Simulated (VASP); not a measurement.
# Rhodium with PBE: from relaxation to properties, part 2 of 2

Wanted: the relaxed cell of Rhodium and its properties. The start is a cell from a database of measured crystal structures.

VASP 6.6.1; PBE; plane waves and PAW (Rh_pv).

Still holding for the runs below: This run has no spin polarisation. Its electron count is odd, so without a moment it is a metal by construction.

So far. Step 12 (Volume scan with PBE, volume scale 1.04): The run ends at a pressure of -9.26 GPa.

## 13. Volume scan with PBE, volume scale 1.06

A prediction first. A parabola through the 6 pressures of evenly scaled cells so far, P = 0.07 -266.2 t +730 t² GPa with t = ln(V/V₁) and V₁ the volume at scale 1, gives -12.97 GPa at t = +0.0583.

INCAR

```
SYSTEM = Rh
PREC = Accurate
ENCUT = 400
EDIFF = 1E-06
NELM = 100
ISMEAR = 1
SIGMA = 0.2
LREAL = .FALSE.
ALGO = Normal
GGA = PE
NBANDS = 13
LASPH = .TRUE.
LORBIT = 11
LWAVE = .FALSE.
LCHARG = .FALSE.
KPAR = 2
ISIF = 2
```

POSCAR

```
Rh
1.0
    0.0000000000      1.9485337414      1.9485337414
    1.9485337414      0.0000000000      1.9485337414
    1.9485337414      1.9485337414      0.0000000000
Rh
1
Direct
    0.0000000000      0.0000000000      0.0000000000
```

KPOINTS

```
Automatic mesh
0
Gamma
12 12 12
0 0 0
```

Potentials, in the order of the species: Rh_pv (PBE family, release 64).

Launch:

```
mpirun -np 2 vasp_std
```

Run time: 4.8 s. Hardware: 2 MPI ranks of Intel Xeon Platinum 8259CL at 2.50GHz (Skylake/Cascade Lake), shared host; peak memory 0.22 GiB; 8.6 s of CPU time.

The pressure falls from -9.26 to -13.13 GPa. The parabola predicted -12.97 GPa, +0.16 GPa off.

## 14. Side by side

Times are for 2 MPI ranks of Intel Xeon Platinum 8259CL at 2.50GHz (Skylake/Cascade Lake), shared host. The runs compared:

| no. | volume scale | energy above the lowest point (meV/atom) | pressure (GPa) | time | memory (GiB) |
| --- | --- | --- | --- | --- | --- |
| 1 | 0.94 | 55.38 | 19.35 | 4.2 s | 0.22 |
| 2 | 0.96 | 25.52 | 12.12 | 4.2 s | 0.22 |
| 3 | 0.98 | 7.52 | 5.748 | 4.2 s | 0.23 |
| 4 | 1 | 0 | 0.07140 | 5 s | 0.22 |
| 5 | 1.02 | 1.81 | -4.898 | 4.8 s | 0.22 |
| 6 | 1.04 | 11.66 | -9.263 | 4.8 s | 0.22 |
| 7 | 1.06 | 29.02 | -13.13 | 4.8 s | 0.22 |

## 15. Fit for PBE

This step: Birch-Murnaghan fit, PBE; plane waves and PAW (VASP 6.6.1).

No new run; the numbers come from the runs before.

Numbers from this step:

| Property | Result |
| --- | --- |
| pressure derivative of the bulk modulus | 5.088 |
| r.m.s. error of the fit | 3.59e-5 eV/atom |
| minimum inside the sampled range | yes |
| bulk modulus | 258.2 GPa |
| equilibrium volume of the fit | 14.04 Å³/atom |

Energy above the fitted minimum against volume:

| volume (Å³/atom) | energy above the fitted minimum (eV/atom) |
| --- | --- |
| 13.121 | 0.0558 |
| 13.400 | 0.0259 |
| 13.680 | 0.00792 |
| 13.959 | 4.0e-4 |
| 14.238 | 0.00221 |
| 14.517 | 0.0121 |
| 14.796 | 0.0294 |

The fitted volume lies +0.59 % from the relaxed one. At a finite cutoff and mesh the minimum of the energy and the zero of the stress don't quite coincide, and the relaxation stops at a threshold.

## 16. Independent-particle dielectric function (PBE)

This step: PBE; plane waves and PAW (Rh_pv) (VASP 6.6.1).

LOPTICS sums transitions from filled to empty bands. The mesh is finer than in the run before. NBANDS is raised for it.

Edit INCAR of step 13 so:

```diff
@@ -10,3 +10,3 @@
 GGA = PE
-NBANDS = 13
+NBANDS = 15
 LASPH = .TRUE.
@@ -16,2 +16,4 @@
 KPAR = 2
-ISIF = 2
+LOPTICS = .TRUE.
+NEDOS = 1500
+CSHIFT = 0.1
```

POSCAR

```
Rh
1.0
    0.0000000000      1.9110526060      1.9110526060
    1.9110526060      0.0000000000      1.9110526060
    1.9110526060      1.9110526060      0.0000000000
Rh
1
Direct
    0.0000000000      0.0000000000      0.0000000000
```

KPOINTS

```
Automatic mesh
0
Gamma
18 18 18
0 0 0
```

Launch:

```
mpirun -np 2 vasp_std
```

It took 11 s on 2 MPI ranks; peak memory 0.31 GiB; 21 s of CPU time.

These are independent-particle spectra without excitons or local fields, and fine structure depends on the mesh and on CSHIFT. The intraband (Drude) part is not in this spectrum.

This step gave:

| Quantity | Value |
| --- | --- |
| SCF cycles | 10 |
| bands | 15 |
| irreducible k-points | 195 |
| free energy (TOTEN) | -7.256 eV |
| energy at zero smearing | -7.256 eV |
| Fermi energy | 11.63 eV |
| pressure | 0.4360 GPa |

The imaginary dielectric function, xx has structure finer than the step of the table below, so its rows give means over 0.5 eV, whole bins alone (the curve runs from 0 to 25.0 eV). Peaks (eV: height): 0.25: 223, 0.98: 80.4.

Imaginary dielectric function, xx against photon energy; means over each step:

| photon energy (eV) | imaginary dielectric function, xx |
| --- | --- |
| 0.5 | 99.6 |
| 1.0 | 68.7 |
| 1.5 | 41.8 |
| 2.0 | 27.4 |
| 2.5 | 18.4 |
| 3.0 | 15.9 |
| 3.5 | 9.21 |
| 4.0 | 4.96 |
| 4.5 | 4.42 |
| 5.0 | 3.72 |
| 5.5 | 3.33 |
| 6.0 | 3.20 |
| 6.5 | 2.06 |
| 7.0 | 2.11 |
| 7.5 | 1.61 |
| 8.0 | 1.47 |
| 8.5 | 1.18 |
| 9.0 | 1.54 |
| 9.5 | 1.54 |
| 10.0 | 1.92 |
| 10.5 | 2.39 |
| 11.0 | 2.64 |
| 11.5 | 2.30 |
| 12.0 | 2.05 |
| 12.5 | 2.52 |
| 13.0 | 2.06 |
| 13.5 | 2.19 |
| 14.0 | 2.21 |
| 14.5 | 1.89 |
| 15.0 | 2.20 |
| 15.5 | 1.95 |
| 16.0 | 2.17 |
| 16.5 | 2.08 |
| 17.0 | 2.01 |
| 17.5 | 2.17 |
| 18.0 | 2.15 |
| 18.5 | 2.88 |
| 19.0 | 3.53 |
| 19.5 | 3.62 |
| 20.0 | 3.86 |
| 20.5 | 2.87 |
| 21.0 | 2.11 |
| 21.5 | 1.87 |
| 22.0 | 1.99 |
| 22.5 | 2.04 |
| 23.0 | 1.69 |
| 23.5 | 1.67 |
| 24.0 | 1.43 |
| 24.5 | 1.11 |

Real dielectric function, xx against photon energy:

photon energy (eV), real dielectric function, xx and a bar from the least value:
```
      0.0        340 ##############################
      0.5         -8 
      1.0         13 ##
      1.5         -7 
      2.0        -10 
      2.5         -8 
      3.0         -8 
      3.5        -10 
      4.0         -6 
      4.5         -4 #
      5.0         -3 #
      5.5         -2 #
      6.0         -2 #
      6.5         -1 #
      7.0         -1 #
      7.5          0 #
      8.0          0 #
      8.5          1 #
      9.0          1 #
      9.5          2 #
     10.0          2 #
     10.5          2 #
     11.0          1 #
     11.5          1 #
     12.0          1 #
     12.5          1 #
     13.0          1 #
     13.5          1 #
     14.0          1 #
     14.5          1 #
     15.0          1 #
     15.5          1 #
     16.0          1 #
     16.5          1 #
     17.0          1 #
     17.5          1 #
     18.0          2 #
     18.5          2 #
     19.0          1 #
     19.5          1 #
     20.0          0 #
     20.5         -1 #
     21.0         -1 #
     21.5          0 #
     22.0          0 #
     22.5         -1 #
     23.0          0 #
     23.5          0 #
     24.0         -1 #
     24.5         -1 #
```

At these settings, which differ from those of the relaxation, the cell is under a pressure of 0.4 GPa.

## 17. Summary of results

* relaxed volume: 13.96 Å³/atom
* relaxed conventional cell a, b, c: 3.822, 3.822, 3.822 Å
* space group after relaxing, within 0.02 Å: Fm-3m (No. 225)
* band gap: none, a metal
* DOS at the Fermi level: 1.37 states/eV/cell
* bulk modulus from the fit: 258 GPa
* volume from the fit: 14.0 Å³/atom

What this shows: With PBE, Rhodium relaxes to 13.96 Å³/atom in space group Fm-3m (held by the symmetry of the run), comes out as a metal and has a bulk modulus of 258 GPa. Against the listed cell the volume lies +1.5 %. Bands along the symmetry lines (PBE): Of the bands kept, 4 cross the Fermi level on this path. Spin-orbit coupling is left out; it would split some degenerate bands. No search among competing phases was made. All values are for a static lattice at zero temperature.

## A fault in the set-up: too low a cutoff for the pressure

This study has ENCUT = 400 eV for its scan of the volume. The stress converges more slowly with the cutoff than energy differences do. VASP takes it at a fixed set of plane waves, and what an incomplete set leaves out, the Pulay stress, makes the pressure too low and a relaxed cell too small. VASP doesn't warn of that. The scan shows it: its pressures should equal -dE/dV of its own energies, but lie 1.4 GPa below on average.

The scan's 7 single points are repeated at higher cutoffs. Changes from the first run's INCAR to the rerun's:

```diff
-ENCUT = 400
+ENCUT = 680
```

Started by `mpirun -np 2 vasp_std`, the last run ends with:

```text
DAV:  10    -0.723016620042E+01   -0.91626E-06   -0.14048E-05  2207   0.503E-02    0.727E-03
DAV:  11    -0.723016474943E+01    0.14510E-05   -0.82487E-07  1611   0.117E-02    0.433E-04
DAV:  12    -0.723016473367E+01    0.15760E-07   -0.32518E-08  1491   0.254E-03
   1 F= -.72301647E+01 E0= -.72316723E+01  d E =0.452278E-02
```

The runs side by side (E is the free energy, in a Birch-Murnaghan fit):

| run | ENCUT (eV) | pressure less -dE/dV (GPa) | volume at zero pressure (Å³/atom) | volume at the energy's minimum (Å³/atom) | wall time |
| --- | --- | --- | --- | --- | --- |
| first runs | 400 | -1.39 | 13.963 | 14.040 | 32 s on 2 ranks, 7 runs |
| the same again | 400 | -1.39 | 13.963 | 14.040 | 32 s on 2 ranks, 7 runs |
| test | 520 | -0.11 | 14.030 | 14.036 | 22 s on 2 ranks, 7 runs |
| rerun | 680 | -0.08 | 14.031 | 14.035 | 43 s on 2 ranks, 7 runs |

The last two rows agree within 0.002 Å³/atom and 0.04 GPa, so the tabulated values have converged to about that. The first runs were on 2 MPI ranks of Intel Xeon Platinum 8259CL at 2.50GHz (Skylake/Cascade Lake), shared host. The later ones used another build of VASP 6.6.1, on AMD EPYC (Zen 3 and Zen 4) in virtual machines on shared hosts, so their times compare only roughly.

At the higher cutoff the two pressures agree within 0.08 GPa on average. The volume at zero pressure goes from 13.963 to 14.031 Å³/atom, while the volume at the energy's minimum goes from 14.040 to 14.035 Å³/atom. So pressures above at the first cutoff are too low by about 1.3 GPa, and a cell relaxed on them is too small by about 0.5 % in volume. The properties computed on that cell weren't redone in this section.

[Lines on the potential files, build, host, timing and source positions are cut from VASP's logs without a mark.]

[Logs are printed without paths, hosts, clocks, repeated set-up lines and the standing remarks that a program may print on its own settings, such as how far it seeks lower states.]

[Hosts, paths, dates, database ids (printed as entryN), source tags and the programs' standing remarks are cut or masked in the printed files.]
